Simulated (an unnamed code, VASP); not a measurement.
**PtS2 in two plane-wave programs**

One calculation is typed for both programs; each brings its own data sets. How far apart do they land? The cell is taken from a series of runs on this material, whose earlier steps may have relaxed, scaled, displaced or heated it; both programs get it as it stands.

Method: plane waves, with VASP 6.6.1 beside it; PBE with D3(BJ), in the unnamed code.

## 1. Set-up

The cell holds 6 atoms: 2 Pt and 4 S. Its edges and angles: a = 3.560 Å, b = 3.560 Å, c = 38.680 Å, α = 90.0°, β = 90.0°, γ = 120.0°. Vacuum lies along c.

Structure file:

```xyz
6
Lattice="3.5602 0.0000 0.0000 -1.7801 3.0832 0.0000 0.0000 0.0000 38.6800" Properties=species:S:1:pos:R:3
Pt    0.0000    0.0000    9.3442
Pt    0.0000    0.0000   14.0958
S     0.0000    2.0555   10.5542
S     1.7801    1.0277    8.1030
S     0.0000    2.0555   15.3370
S     1.7801    1.0277   12.8858
```

## 2. VASP: zone-centre phonons, PBE with D3(BJ)

Second derivatives magnify differences that forces hide, and they need a tight electronic threshold.

Lines of VASP's logs that name or quote its potential files are left out.

INCAR reads:

```
SYSTEM = PtS2
PREC = Accurate
ENCUT = 500
EDIFF = 1E-08
NELM = 120
ISMEAR = 0
SIGMA = 0.01
LREAL = .FALSE.
ALGO = Normal
GGA = PE
IVDW = 12
NBANDS = 28
LASPH = .TRUE.
LORBIT = 11
LWAVE = .FALSE.
LCHARG = .FALSE.
ISIF = 2
LDIPOL = .TRUE.
IDIPOL = 3
DIPOL = 0.5 0.5 0.303
LVHAR = .TRUE.
IBRION = 6
NFREE = 2
POTIM = 0.015
NSW = 1
GGA_COMPAT = .FALSE.
EFERMI = MIDGAP
NELMDL = -8
KPAR = 2
```

POSCAR reads:

```
PtS2
1.0
    3.5602063152      0.0000000000      0.0000000000
   -1.7801031576      3.0832291116      0.0000000000
    0.0000000000      0.0000000000     38.6799932800
Pt S
2 4
Direct
    0.0000000000      0.0000000000      0.2415776845
    0.0000000000      0.0000000000      0.3644203526
    0.3333333333      0.6666666667      0.2728581619
    0.6666666667      0.3333333333      0.2094874413
    0.3333333333      0.6666666667      0.3965105958
    0.6666666667      0.3333333333      0.3331398752
```

KPOINTS reads:

```
Automatic mesh
0
Gamma
9 9 1
0 0 0
```

Potentials, in the order of the species: Pt and S (PBE family, release 64).

The run is started by

```console
$ mpirun -np 2 vasp_std
```

Numbers of over 12 decimals in the logs are rounded to 6 here.

Output:

```text
[banner, memory and clock lines left out]
running    2 mpi-ranks, on    1 nodes
 distrk:  each k-point on    1 cores,    2 groups
 distr:  one band on    1 cores,    1 groups

 POSCAR found type information on POSCAR PtS
 POSCAR found :  2 types and       6 ions
 LDA part: xc-table for (Slater+PW92), standard interpolation
 POSCAR, INCAR and KPOINTS ok, starting setup
 FFT: planning ... GRIDC
 FFT: planning ... GRID_SOFT
 FFT: planning ... GRID
 WAVECAR not read
 entering main loop
       N       E                     dE             d eps       ncg     rms          rms(c)
DAV:   1     0.366420828119E+03    0.36642E+03   -0.15248E+04   672   0.115E+03
DAV:   2     0.135011256158E+02   -0.35292E+03   -0.34065E+03  1044   0.222E+02
DAV:   3    -0.322244407255E+02   -0.45726E+02   -0.45047E+02   832   0.904E+01
DAV:   4    -0.334501943327E+02   -0.12258E+01   -0.12152E+01   924   0.169E+01
DAV:   5    -0.334764948419E+02   -0.26301E-01   -0.26259E-01   852   0.249E+00
DAV:   6    -0.334775453810E+02   -0.10505E-02   -0.10501E-02   936   0.479E-01
DAV:   7    -0.334775813145E+02   -0.35934E-04   -0.35931E-04   892   0.819E-02
DAV:   8    -0.334775831153E+02   -0.18008E-05   -0.18007E-05   952   0.160E-02    0.251E+01
DAV:   9    -0.312787442247E+02    0.21988E+01   -0.15518E+01   728   0.312E+01    0.171E+01
DAV:  10    -0.309178730306E+02    0.36087E+00   -0.42013E+00   716   0.179E+01    0.620E+00
DAV:  11    -0.308068107304E+02    0.11106E+00   -0.32164E-01   744   0.428E+00    0.165E+00
DAV:  12    -0.307858750497E+02    0.20936E-01   -0.94508E-02   764   0.243E+00    0.402E-01
DAV:  13    -0.307868094432E+02   -0.93439E-03   -0.92063E-03   768   0.567E-01    0.428E-01
DAV:  14    -0.307873388033E+02   -0.52936E-03   -0.19997E-03   816   0.316E-01    0.289E-01
[...]
DAV:  23    -0.307871227641E+02   -0.51927E-06   -0.29488E-07   740   0.223E-03    0.187E-03
DAV:  24    -0.307871236648E+02   -0.90068E-06   -0.38570E-08   696   0.875E-04    0.517E-04
DAV:  25    -0.307871243864E+02   -0.72159E-06   -0.54637E-09   548   0.246E-04    0.169E-04
DAV:  26    -0.307871252628E+02   -0.87643E-06   -0.11816E-08   532   0.353E-04    0.704E-04
DAV:  27    -0.307871257627E+02   -0.49987E-06   -0.58826E-09   544   0.288E-04    0.265E-04
DAV:  28    -0.307871258431E+02   -0.80352E-07   -0.35537E-10   444   0.127E-04    0.316E-04
DAV:  29    -0.307871258620E+02   -0.18983E-07   -0.29776E-10   432   0.124E-04    0.677E-05
DAV:  30    -0.307871258682E+02   -0.61596E-08    0.25639E-10   416   0.575E-05
   1 F= -.32918096E+02 E0= -.32918096E+02  d E =0.000000E+00
[... from here on, the cycles between the ionic steps are left out ...]
   2 F= -.32916146E+02 E0= -.32916146E+02  d E =0.000000E+00
   8 F= -.32916173E+02 E0= -.32916173E+02  d E =0.000000E+00
   9 F= -.32917391E+02 E0= -.32917391E+02  d E =0.000000E+00
  10 F= -.32917092E+02 E0= -.32917092E+02  d E =0.000000E+00
  11 F= -.32917092E+02 E0= -.32917092E+02  d E =0.000000E+00
  12 F= -.32917509E+02 E0= -.32917509E+02  d E =0.000000E+00
 Finite differences progress:
  Degree of freedom:   6/  6
  Displacement:        1/  2
  Total:              11/ 12
 bond charge predicted
       N       E                     dE             d eps       ncg     rms          rms(c)
DAV:   1    -0.307838817962E+02    0.11116E-02   -0.95821E-01   672   0.433E+00    0.537E-01
DAV:   2    -0.307869210188E+02   -0.30392E-02   -0.37720E-02   828   0.103E+00    0.230E-01
DAV:   3    -0.307868878992E+02    0.33120E-04   -0.80598E-04   808   0.229E-01    0.121E-01
DAV:   4    -0.307868811749E+02    0.67243E-05   -0.23609E-04   752   0.159E-01    0.717E-02
DAV:   5    -0.307868706414E+02    0.10534E-04   -0.92550E-05   788   0.104E-01    0.132E-02
DAV:   6    -0.307868693452E+02    0.12962E-05   -0.25731E-05   812   0.410E-02    0.170E-02
DAV:   7    -0.307868685418E+02    0.80343E-06   -0.49200E-06   780   0.148E-02    0.117E-02
DAV:   8    -0.307868686448E+02   -0.10299E-06   -0.12452E-06   876   0.550E-03    0.696E-03
DAV:   9    -0.307868689775E+02   -0.33274E-06   -0.15756E-07   748   0.306E-03    0.193E-03
DAV:  10    -0.307868692466E+02   -0.26911E-06   -0.30494E-07   780   0.410E-03    0.905E-04
DAV:  11    -0.307868694995E+02   -0.25286E-06   -0.48037E-08   720   0.115E-03    0.632E-04
DAV:  12    -0.307868696977E+02   -0.19821E-06   -0.14616E-08   532   0.619E-04    0.317E-04
DAV:  13    -0.307868698820E+02   -0.18432E-06   -0.78442E-09   520   0.470E-04    0.218E-04
DAV:  14    -0.307868699631E+02   -0.81083E-07   -0.61091E-10   464   0.169E-04    0.167E-04
DAV:  15    -0.307868703182E+02   -0.35514E-06   -0.15288E-08   520   0.341E-04    0.131E-04
DAV:  16    -0.307868704056E+02   -0.87347E-07   -0.20378E-09   520   0.167E-04    0.120E-04
DAV:  17    -0.307868705131E+02   -0.10747E-06   -0.17438E-09   484   0.125E-04    0.764E-05
DAV:  18    -0.307868705927E+02   -0.79641E-07   -0.23702E-09   516   0.126E-04    0.350E-05
DAV:  19    -0.307868705960E+02   -0.33046E-08    0.35293E-10   456   0.433E-05
  13 F= -.32916294E+02 E0= -.32916294E+02  d E =0.000000E+00
 Finite differences progress:
  Degree of freedom:   6/  6
  Displacement:        2/  2
  Total:              12/ 12
```

OUTCAR, selected parts (step 2):

```text
ion  position               nearest neighbor table
   1  0.000  0.000  0.242-   3 2.39   3 2.39   3 2.39   4 2.40   4 2.40   4 2.40
   2  0.000  0.000  0.364-   6 2.39   6 2.39   6 2.39   5 2.40   5 2.40   5 2.40
   3  0.333  0.667  0.273-   1 2.39   1 2.39   1 2.39
   4  0.667  0.333  0.209-   1 2.40   1 2.40   1 2.40
   5  0.333  0.667  0.397-   2 2.40   2 2.40   2 2.40
   6  0.667  0.333  0.333-   2 2.39   2 2.39   2 2.39

  LATTYP: Found a hexagonal cell.
 ALAT       =     3.5602063152
 C/A-ratio  =    10.8645370115

 Subroutine GETGRP returns: Found 12 space group operations
 (whereof  6 operations were pure point group operations)

The static configuration has the point symmetry C_3v.
 The point group associated with its full space group is D_3d.

 Found     12 irreducible k-points:

   k-points           NKPTS =     12   k-points in BZ     NKDIM =     12   number of bands    NBANDS=     28

   dimension x,y,z NGX =    28 NGY =   28 NGZ =  288
   dimension x,y,z NGXF=    56 NGYF=   56 NGZF=  576

   ENCUT  =  500.0 eV  36.75 Ry    6.06 a.u.   6.49  6.49 70.52*2*pi/ulx,y,z

   NELECT =      44.0000    total number of electrons

 k-points in reciprocal lattice and weights: Automatic mesh
   0.00000000  0.00000000  0.00000000       0.012
   0.11111111  0.00000000  0.00000000       0.074
   0.22222222  0.00000000  0.00000000       0.074
   0.33333333  0.00000000  0.00000000       0.074
   0.44444444  0.00000000  0.00000000       0.074
   0.11111111  0.11111111  0.00000000       0.074
   0.22222222  0.11111111  0.00000000       0.148
   0.33333333  0.11111111  0.00000000       0.148
   0.44444444  0.11111111  0.00000000       0.074
   0.22222222  0.22222222  0.00000000       0.074
   0.33333333  0.22222222  0.00000000       0.148
   0.33333333  0.33333333  0.00000000       0.025

 Edisp (eV)   -2.13252

 dipolmoment           0.000000      0.000000     -0.000284 electrons x Angstroem

 average (electrostatic) potential at core
       1 -77.3838       2 -77.4010       3 -94.5678       4 -94.3343       5 -94.3538
       6 -94.5646

 E-fermi :  -1.9012

 k-point     1 :       0.0000    0.0000    0.0000
  band No.  band energies     occupation
    ...
     18      -3.6663      2.00000
     19      -3.6663      2.00000
     20      -3.4315      2.00000
     21      -3.4315      2.00000
     22      -2.6070      2.00000
     23      -0.2880      0.00000
     24      -0.2880      0.00000
     25       0.1864      0.00000
     26       0.1864      0.00000
     27       2.2510      0.00000
    ...

 k-point     2 :       0.1111    0.0000    0.0000
  band No.  band energies     occupation
    ...
     18      -3.5995      2.00000
     19      -3.5369      2.00000
     20      -3.3658      2.00000
     21      -3.3246      2.00000
     22      -2.3410      2.00000
     23      -0.8180      0.00000
     24      -0.5013      0.00000
     25      -0.4834      0.00000
     26       0.0323      0.00000
     27       2.6949      0.00000
    ...

 k-point     3 :       0.2222    0.0000    0.0000
  band No.  band energies     occupation
    ...
     18      -3.7053      2.00000
     19      -3.6946      2.00000
     20      -3.4346      2.00000
     21      -3.3646      2.00000
     22      -2.8466      2.00000
     23      -1.4613      0.00000
     24      -0.8247      0.00000
     25      -0.7525      0.00000
     26      -0.1682      0.00000
     27       2.9846      0.00000
    ...

 Edisp (eV)   -2.12942

  Total      -0.55107    -0.55107    -0.45851     0.00000     0.00000     0.00000
  in kB      -2.07945    -2.07945    -1.73016     0.00000     0.00000     0.00000
[...]
1.78010      1.02774      8.08797         0.000000     -0.000000      0.197884
     -0.00000      2.05549     15.33703        -0.000000      0.000000     -0.041024
      1.78010      1.02774     12.88585         0.000000     -0.000000      0.038953
 -----------------------------------------------------------------------------------
    total drift:                                0.000000     -0.000000      0.000152

  FREE ENERGIE OF THE ION-ELECTRON SYSTEM (eV)
  ---------------------------------------------------
  free  energy   TOTEN  =       -32.9162939417 eV

  energy  without entropy=      -32.9162939417  energy(sigma->0) =      -32.91629394

 Eigenvectors and eigenvalues of the dynamical matrix
 ----------------------------------------------------

   1 f  =   10.167906 THz    63.886838 2PiTHz  339.164841 cm-1    42.051062 meV
             X         Y         Z           dx          dy          dz
      0.000000  0.000000  9.344223    -0.000000    0.000000    0.214349
      0.000000  0.000000 14.095777     0.000000   -0.000000   -0.214349
     -0.000000  2.055486 10.554152     0.000000   -0.000000   -0.668622
      1.780103  1.027743  8.102973     0.000000   -0.000000    0.083660
     -0.000000  2.055486 15.337027    -0.000000    0.000000   -0.083660
      1.780103  1.027743 12.885848    -0.000000    0.000000    0.668622

   2 f  =   10.035484 THz    63.054806 2PiTHz  334.747718 cm-1    41.503409 meV
             X         Y         Z           dx          dy          dz
      0.000000  0.000000  9.344223     0.311165    0.000004    0.000000
      0.000000  0.000000 14.095777    -0.311165   -0.000004   -0.000000
     -0.000000  2.055486 10.554152    -0.577063   -0.000007    0.000000
      1.780103  1.027743  8.102973    -0.264905   -0.000003   -0.000000
     -0.000000  2.055486 15.337027     0.264905    0.000003    0.000000
      1.780103  1.027743 12.885848     0.577063    0.000007    0.000000

   3 f  =   10.035484 THz    63.054806 2PiTHz  334.747718 cm-1    41.503409 meV
             X         Y         Z           dx          dy          dz
      0.000000  0.000000  9.344223     0.000004   -0.311165   -0.000000
      0.000000  0.000000 14.095777    -0.000004    0.311165   -0.000000
     -0.000000  2.055486 10.554152    -0.000007    0.577063   -0.000000
      1.780103  1.027743  8.102973    -0.000003    0.264905    0.000000
     -0.000000  2.055486 15.337027     0.000003   -0.264905   -0.000000
      1.780103  1.027743 12.885848     0.000007   -0.577063    0.000000

   4 f  =    9.896500 THz    62.181546 2PiTHz  330.111719 cm-1    40.928618 meV
             X         Y         Z           dx          dy          dz
      0.000000  0.000000  9.344223     0.000000   -0.000000    0.168297
      0.000000  0.000000 14.095777    -0.000000    0.000000    0.168297
     -0.000000  2.055486 10.554152    -0.000000    0.000000   -0.646555
      1.780103  1.027743  8.102973    -0.000000    0.000000    0.231608
     -0.000000  2.055486 15.337027     0.000000   -0.000000    0.231608
      1.780103  1.027743 12.885848     0.000000    0.000000   -0.646555

   5 f  =    9.606816 THz    60.361404 2PiTHz  320.448883 cm-1    39.730580 meV
             X         Y         Z           dx          dy          dz
      0.000000  0.000000  9.344223     0.000000    0.000000   -0.261289
      0.000000  0.000000 14.095777     0.000000    0.000000    0.261289
     -0.000000  2.055486 10.554152    -0.000000   -0.000000   -0.001551
      1.780103  1.027743  8.102973    -0.000000   -0.000000    0.657058
     -0.000000  2.055486 15.337027    -0.000000    0.000000   -0.657058
      1.780103  1.027743 12.885848     0.000000   -0.000000    0.001551

   6 f  =    9.550866 THz    60.009863 2PiTHz  318.582607 cm-1    39.499191 meV
             X         Y         Z           dx          dy          dz
      0.000000  0.000000  9.344223     0.000000   -0.000000    0.308837
      0.000000  0.000000 14.095777     0.000000   -0.000000    0.308837
     -0.000000  2.055486 10.554152    -0.000000    0.000000   -0.141743
      1.780103  1.027743  8.102973    -0.000000    0.000000   -0.620104
     -0.000000  2.055486 15.337027     0.000000    0.000000   -0.620104
      1.780103  1.027743 12.885848    -0.000000   -0.000000   -0.141743

   7 f  =    9.335632 THz    58.657508 2PiTHz  311.403174 cm-1    38.609055 meV
             X         Y         Z           dx          dy          dz
      0.000000  0.000000  9.344223     0.334746    0.000002    0.000000
      0.000000  0.000000 14.095777     0.334746    0.000002   -0.000000
     -0.000000  2.055486 10.554152    -0.566323   -0.000003    0.000000
      1.780103  1.027743  8.102973    -0.259275   -0.000001   -0.000000
     -0.000000  2.055486 15.337027    -0.259275   -0.000001    0.000000
      1.780103  1.027743 12.885848    -0.566323   -0.000003    0.000000

   8 f  =    9.335632 THz    58.657508 2PiTHz  311.403174 cm-1    38.609055 meV
             X         Y         Z           dx          dy          dz
      0.000000  0.000000  9.344223    -0.000002    0.334746    0.000000
      0.000000  0.000000 14.095777    -0.000002    0.334746   -0.000000
     -0.000000  2.055486 10.554152     0.000003   -0.566323   -0.000000
      1.780103  1.027743  8.102973     0.000001   -0.259275   -0.000000
     -0.000000  2.055486 15.337027     0.000001   -0.259275    0.000000
      1.780103  1.027743 12.885848     0.000003   -0.566323   -0.000000

   9 f  =    8.637704 THz    54.272292 2PiTHz  288.122778 cm-1    35.722656 meV
             X         Y         Z           dx          dy          dz
      0.000000  0.000000  9.344223     0.108061   -0.000000    0.000000
      0.000000  0.000000 14.095777     0.108061   -0.000000   -0.000000
     -0.000000  2.055486 10.554152     0.342689   -0.000001   -0.000000
      1.780103  1.027743  8.102973    -0.609005    0.000002   -0.000000
     -0.000000  2.055486 15.337027    -0.609005    0.000002    0.000000
      1.780103  1.027743 12.885848     0.342689   -0.000001   -0.000000

  10 f  =    8.637704 THz    54.272292 2PiTHz  288.122778 cm-1    35.722656 meV
             X         Y         Z           dx          dy          dz
      0.000000  0.000000  9.344223    -0.000000   -0.108061   -0.000000
      0.000000  0.000000 14.095777    -0.000000   -0.108061   -0.000000
     -0.000000  2.055486 10.554152    -0.000001   -0.342689   -0.000000
      1.780103  1.027743  8.102973     0.000002    0.609005    0.000000
     -0.000000  2.055486 15.337027     0.000002    0.609005    0.000000
      1.780103  1.027743 12.885848    -0.000001   -0.342689    0.000000

  11 f  =    8.584496 THz    53.937981 2PiTHz  286.347974 cm-1    35.502608 meV
             X         Y         Z           dx          dy          dz
      0.000000  0.000000  9.344223    -0.112833    0.000000    0.000000
      0.000000  0.000000 14.095777     0.112833   -0.000000   -0.000000
     -0.000000  2.055486 10.554152    -0.340561    0.000001   -0.000000
      1.780103  1.027743  8.102973     0.609333   -0.000002   -0.000000
     -0.000000  2.055486 15.337027    -0.609333    0.000002    0.000000
      1.780103  1.027743 12.885848     0.340561   -0.000001   -0.000000

  12 f  =    8.584496 THz    53.937981 2PiTHz  286.347974 cm-1    35.502608 meV
             X         Y         Z           dx          dy          dz
      0.000000  0.000000  9.344223    -0.000000   -0.112833    0.000000
      0.000000  0.000000 14.095777     0.000000    0.112833    0.000000
     -0.000000  2.055486 10.554152    -0.000001   -0.340561    0.000000
      1.780103  1.027743  8.102973     0.000002    0.609333   -0.000000
     -0.000000  2.055486 15.337027    -0.000002   -0.609333   -0.000000
      1.780103  1.027743 12.885848     0.000001    0.340561   -0.000000

  13 f  =    1.013229 THz     6.366306 2PiTHz   33.797685 cm-1     4.190377 meV
             X         Y         Z           dx          dy          dz
      0.000000  0.000000  9.344223     0.624856    0.000432    0.000000
      0.000000  0.000000 14.095777    -0.624856   -0.000432   -0.000000
     -0.000000  2.055486 10.554152     0.225868    0.000156    0.000000
      1.780103  1.027743  8.102973     0.241947    0.000167    0.000000
     -0.000000  2.055486 15.337027    -0.241947   -0.000167   -0.000000
      1.780103  1.027743 12.885848    -0.225868   -0.000156   -0.000000
    [... 42 further lines ...]
      1.780103  1.027743  8.102973     0.071178    0.238377    0.000000
     -0.000000  2.055486 15.337027     0.071178    0.238377    0.000000
      1.780103  1.027743 12.885848     0.071151    0.238286    0.000000

 ELASTIC MODULI CONTR FROM IONIC RELAXATION (kBar)
 Direction    XX          YY          ZZ          XY          YZ          ZX
 --------------------------------------------------------------------------------
 XX        -263.9680   -126.4677   -241.5391      0.0000    130.2435     -0.0000
 YY        -126.4677   -263.9680   -241.5391     -0.0000   -130.2435      0.0000
 ZZ        -241.5391   -241.5391   -299.0981      0.0000      0.0000     -0.0000
 XY           0.0000     -0.0000      0.0000    -68.7502     -0.0000    130.2438
 YZ         130.2435   -130.2435      0.0000     -0.0000   -247.1292      0.0000
 ZX          -0.0000      0.0000     -0.0000    130.2438      0.0000   -247.1302
 --------------------------------------------------------------------------------

 vacuum level on the upper side and lower side of the slab         3.160         3.164

 total charge
# of ion       s       p       d       tot
------------------------------------------
    1        0.692   0.774   7.971   9.437
    2        0.692   0.774   7.971   9.437
    3        1.365   2.266   0.000   3.631
    4        1.360   2.276   0.000   3.635
    5        1.360   2.276   0.000   3.635
    6        1.365   2.266   0.000   3.631
--------------------------------------------------
tot          6.834  10.631  15.942  33.407

[... 3 further parts left out ...]
```

The last energy, forces, stress and levels in OUTCAR belong to the last displaced cell, not to the cell of POSCAR.

Levels, forces or a CONTCAR printed for this step are those of its last displaced cell, not of the structure at rest.

(Part 1 of 2 ends here.)

[Lines on the potential files, build, host, timing and source positions are cut from VASP's logs without a mark.]

[Logs are printed without paths, hosts, clocks, repeated set-up lines and the standing remarks that a program may print on its own settings, such as how far it seeks lower states.]

[Hosts, paths, dates, database ids (printed as entryN), source tags and the programs' standing remarks are cut or masked in the printed files.]

[VASP runs that did not converge can be left out without a line of their own.]
